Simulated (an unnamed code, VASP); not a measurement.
# SnSe2 in two plane-wave programs, part 3 of 3

One calculation is typed for both programs; each brings its own data sets. How far apart do they land? The cell is taken from a series of runs on this material, whose earlier steps may have relaxed, scaled, displaced or heated it; both programs get it as it stands.

VASP 6.6.1 and the unnamed code.

So far: The structure; the unnamed code: zone-centre phonons, PBE, pair 1; VASP: zone-centre phonons, PBE, pair 1; Differences.

## 5. VASP: zone-centre phonons, PBE, pair 2

Level of this step: PBE; plane waves and PAW (Sn_d, Se) (VASP).

Second derivatives magnify differences that forces hide, and they need a tight electronic threshold.

Contents of INCAR:

```
SYSTEM = SnSe2
PREC = Accurate
ENCUT = 500
EDIFF = 1E-08
NELM = 120
ISMEAR = 0
SIGMA = 0.1
LREAL = .FALSE.
ALGO = Normal
GGA = PE
NBANDS = 19
LORBIT = 11
LWAVE = .FALSE.
LCHARG = .FALSE.
ISIF = 2
LDIPOL = .TRUE.
IDIPOL = 3
DIPOL = 0.5 0.5 0.328
LVHAR = .TRUE.
IBRION = 8
LASPH = .TRUE.
GGA_COMPAT = .FALSE.
NELMDL = -8
KPAR = 2
```

Contents of POSCAR:

```
SnSe2
1.0
    3.7941948910      0.0000000000      0.0000000000
   -1.8970974455      3.3844452374      0.0000000000
    0.0000000000      0.0000000000     30.4600000000
Sn Se
1 2
Direct
    0.3338324262      0.6676648525      0.3282994091
    0.6664171202      0.3328342404      0.3847922114
    0.6664171202      0.3328342404      0.2718066068
```

Contents of KPOINTS:

```
Automatic mesh
0
Gamma
12 12 1
0 0 0
```

Potentials, in the order of the species: Sn_d and Se (PBE family, release 64).

Started as:

```bash
$ mpirun -np 2 vasp_std
```

Numbers of over 12 decimals in the logs are rounded to 6 here.

Output:

```text
[... set-up lines as in an earlier step ...]
 entering main loop
       N       E                     dE             d eps       ncg     rms          rms(c)
DAV:   1     0.171723264454E+03    0.17172E+03   -0.10121E+04  1970   0.980E+02
DAV:   2     0.910384696986E+01   -0.16262E+03   -0.15904E+03  2304   0.213E+02
DAV:   3    -0.107944947109E+02   -0.19898E+02   -0.19689E+02  1975   0.850E+01
DAV:   4    -0.114185657931E+02   -0.62407E+00   -0.62270E+00  2181   0.186E+01
[...]
DAV:  25    -0.110546387338E+02   -0.59777E-07    0.14245E-09  1678   0.737E-05    0.389E-05
DAV:  26    -0.110546387632E+02   -0.29467E-07    0.17322E-09  1483   0.469E-05    0.217E-05
DAV:  27    -0.110546387727E+02   -0.94969E-08    0.18183E-09  1327   0.237E-05
   1 F= -.11054639E+02 E0= -.11053195E+02  d E =-.288677E-02
 Linear response reoptimize wavefunctions to high precision
DAV:   1    -0.110546387815E+02   -0.88298E-08    0.17880E-09  1563   0.224E-05
DAV:   2    -0.110546387815E+02    0.30923E-10    0.18605E-09  1206   0.765E-06
[...]
RMM:  12    -0.793702116640E-01   -0.49196E-07    0.39680E-08  3343   0.233E-05    0.278E-06
RMM:  13    -0.793702229334E-01   -0.11269E-07    0.41073E-08  3584   0.112E-05    0.206E-06
RMM:  14    -0.793702174274E-01    0.55060E-08    0.11606E-08  3177   0.207E-05    0.108E-06
 first order change of Fermi-energy  -0.68147E-01
 force on displaced ion       2 direction 2 :  -0.000   0.338   0.083
 Linear response progress:
  Degree of freedom:   6/  6
       N       E                     dE             d eps       ncg     rms          rms(c)
RMM:   1    -0.130401609543E+00   -0.13040E+00    0.60689E-03  3895   0.166E+00
RMM:   2    -0.109637508759E+00    0.20764E-01   -0.11399E-02  3258   0.533E-01    0.196E-01
RMM:   3    -0.107825762201E+00    0.18117E-02   -0.73597E-03  3074   0.291E-01    0.164E-01
RMM:   4    -0.106314451164E+00    0.15113E-02   -0.90377E-04  2923   0.125E-01    0.434E-02
[...]
RMM:  22    -0.106672331861E+00   -0.47131E-07    0.83403E-10  3077   0.480E-06    0.444E-07
RMM:  23    -0.106672365853E+00   -0.33992E-07    0.18077E-09  2657   0.336E-06    0.155E-07
RMM:  24    -0.106672372002E+00   -0.61491E-08    0.54321E-11  1945   0.217E-06    0.691E-08
 first order change of Fermi-energy   0.45331E+00
 force on displaced ion       2 direction 3 :  -0.000   0.059 -10.044
 Linear response finished
```

From OUTCAR (step 5):

```text
  Total       -0.4217226     -1.5497647      0.0358153      0.0000000      0.0000000      0.0000000
  in kB       -1.7274301     -6.3480350      0.1467040      0.0000000      0.0000000      0.0000000
  external PRESSURE =      -2.6429203 kB  Pullay stress =       0.0000000 kB

 POSITION                                       TOTAL-FORCE (eV/Angst)
 -----------------------------------------------------------------------------------
     -0.00000      2.25968     10.00000         0.000000      0.001777      0.000000
      1.89710      1.12646     11.72077         0.000000     -0.000889      0.014052
      1.89710      1.12646      8.27923         0.000000     -0.000889     -0.014052
 -----------------------------------------------------------------------------------
    total drift:                                0.000000      0.000504      0.000077

[... 1 part as in an earlier step ...]

[... 1 further part left out ...]
```

## 6. The unnamed code: zone-centre phonons, PBE, pair 2

The same cell, functional, mesh and smearing now go to the unnamed code, which takes its cutoff from its data sets.

The cell is taken from a series of runs on this material, whose earlier steps may have relaxed, scaled, displaced or heated it; both programs get it as it stands.

Contents of input.yaml:

```yaml
crystal:
  lattice:
    - [3.794194891, 0.0, 0.0]
    - [-1.8970974455, 3.3844452374, 0.0]
    - [0.0, 0.0, 30.46]
  atoms:
    - { symbol: Sn, position: [0.3338324262, 0.6676648525, 0.3282994091] }
    - { symbol: Se, position: [0.6664171202, 0.3328342404, 0.3847922114] }
    - { symbol: Se, position: [0.6664171202, 0.3328342404, 0.2718066068] }
  periodic: [true, true, false]
kpoints:
  mp_grid: { grid: [12, 12, 1] }
hamiltonian:
  xc: pbe
  pseudopotentials: { kind: paw, paw: { folder: soft_1 } }
scf:
  occupations: { method: gaussian, width: 0.1 }
output:
  eigenvalues: true
phonons:
  method: dfpt
```

Started as:

```bash
$ dft run input.yaml --threads 4 --pin off --max-ram 16384MiB --backend cpu --events-out ev --progress --plain --runs-dir out
```

Output:

```text
[...]
Crystal: 3 atoms, lattice volume = 391.144 Å³
Basis set: ecut = 420 eV, 7665 PW (Γ), exchange–correlation on 54×54×432 points (8 copies of the dense FFT grid, shifted against one another)
Bands: 28, of which v1, the nominal top of the filled ones, is band 23 counted from 1 (22 counted from 0)
Symmetry: 4 space group operations
[...]
k-point 42: bands = [... 19 lower, -9.1842, -9.0050, -7.3614, -6.1067, -4.8669, -2.8340, -1.0599, -0.4716, ... 1 higher]
  ° read free of the cell's end (the report's vacuum.weakly_bound_levels)
[...]
ASR residual: 1.357e-4 → 0.000e0 eV/Å²; symmetrization residual: 2.761e-5 eV/Å²
[...]
ASR residual per site (eV/Å²): 1.36e-4 3.35e-5 2.02e-5
  Γ frequencies (cm⁻¹): -92.79 -87.70 0.00 0.00 0.00 121.28 127.68 199.56 221.68
[...]
[key lines of the parts left out:]
SCF converged after 11 iterations
Free energy (F): -16962.672513 eV
Fermi energy:    -5.723054 eV
```

The job ended after 2.6 min (4 threads of Arm Neoverse V1, shared host; peak memory 1.9 GiB).

## 7. Comparison

What differs besides the data sets and the points named for the pairs above, as far as they apply: the data sets hold 46 valence electrons in the unnamed code (on its PAW soft_1 files) and 26 in VASP. Total energies have different zeros and are not compared.

The two programs side by side:

```
                              quantity  unnamed  VASP  difference
frequency 3 of the sorted lists (cm⁻¹)     0.0  -45.7       +45.7
```

That frequency is where the two lists differ most. Here are all the zone-centre modes by rising frequency (cm⁻¹; imaginary ones negative). Three are rigid translations and should lie at zero:

```
program                                                       modes
 unnamed    -92.8, -87.7, 0.0, 0.0, 0.0, 121.3, 127.7, 199.6, 221.7
   VASP  -93.1, -87.9, -45.7, -0.1, 0.0, 121.6, 128.0, 200.1, 217.2
```

Not compared: the zone-centre modes one by one (VASP has an acoustic mode far from zero). Where the cell holds vacuum, a pressure given here is an average over it and none of the material.

## 8. Outcome

* difference in frequency 3 of the sorted lists (zone-centre phonons, PBE, pair 1): 46 cm⁻¹
* difference in frequency 3 of the sorted lists (zone-centre phonons, PBE, pair 2): 46 cm⁻¹

**Reading.** The difference in frequency 3 of the sorted lists is 46 cm⁻¹ (zone-centre phonons, PBE, pair 1). The data sets hold unlike numbers of valence electrons (46 in the unnamed code and 26 in VASP), so part of the differences may come from the potentials. What causes the difference of the zone-centre phonons, PBE, pair 1 pair stays open here. What causes the difference of the zone-centre phonons, PBE, pair 2 pair stays open here. Such differences can come from data sets, numerical settings and the points named under the comparisons, not from the functional's error against experiment.

## A fault in the set-up: the dipole correction in a response run

The input of VASP's phonon run in step 5 combines linear response (IBRION = 8) with the dipole correction (LDIPOL). VASP doesn't warn of that, but in this version the combination can spoil the modes that move atoms along the normal. The modes show it: a free slab can be moved in any direction at no cost, so three of them must be zero, yet only two lie within 10 cm⁻¹ of zero.

The rerun leaves the dipole correction out. Changes to INCAR:

```diff
-LDIPOL = .TRUE.
-IDIPOL = 3
-DIPOL = 0.5 0.5 0.328
-LVHAR = .TRUE.
-KPAR = 2
+KPAR = 8
```

KPAR shares the k points among the ranks. The runs of the test:

| run | LDIPOL |
| --- | --- |
| first run | on |
| rerun | off |
| finite displacements | on |

The modes in cm⁻¹, with imaginary ones negative and each column sorted, so that a row need not be the same vibration throughout:

| no. | first run | rerun | finite displacements | unnamed code, unchanged |
| --- | --- | --- | --- | --- |
| 1 | -93.1 | -93.1 | -93.1 | -92.8 |
| 2 | -87.9 | -87.9 | -88.0 | -87.7 |
| 3 | -45.7 | -0.1 | -0.1 | 0.0 |
| 4 | -0.1 | 0.0 | -0.1 | 0.0 |
| 5 | 0.0 | 0.1 | 0.0 | 0.0 |
| 6 | 121.6 | 121.6 | 121.5 | 121.3 |
| 7 | 128.0 | 128.0 | 127.9 | 127.7 |
| 8 | 200.1 | 199.9 | 199.9 | 199.6 |
| 9 | 217.2 | 222.0 | 222.3 | 221.7 |

Finite displacements (IBRION = 6) are an independent check, and do work with the dipole correction. Row by row, the rerun and that check differ by at most 0.3 cm⁻¹. The first run was on 2 MPI ranks of AMD EPYC 7R43 (Zen 3), shared host. The new runs used another build of VASP 6.6.1, on 8 MPI ranks of AMD EPYC (Zen 4) in a virtual machine, shared host.

Other runs of this study shared this setting, and were rerun too (modes are numbered from the lowest):

| run | quantity | first | rerun |
| --- | --- | --- | --- |
| PBE phonon run, first cell vector 3.908 Å | mode 3 (cm⁻¹) | -45.5 | -0.4 |
|  | mode 9 (cm⁻¹) | 217.4 | 222.3 |

Row by row, the first run and the rerun differ most at no. 3 (-45.7 against -0.1 cm⁻¹). Row by row, the rerun and the unnamed code differ by at most 0.4 cm⁻¹. These values supersede the first ones. Other numbers and conclusions above still rest on the first settings, and may be off too.

[Lines on the potential files, build, host, timing and source positions are cut from VASP's logs without a mark.]

[Logs are printed without paths, hosts, clocks, repeated set-up lines and the standing remarks that a program may print on its own settings, such as how far it seeks lower states.]

[Hosts, paths, dates, database ids (printed as entryN), source tags and the programs' standing remarks are cut or masked in the printed files.]

[VASP runs that did not converge can be left out without a line of their own.]
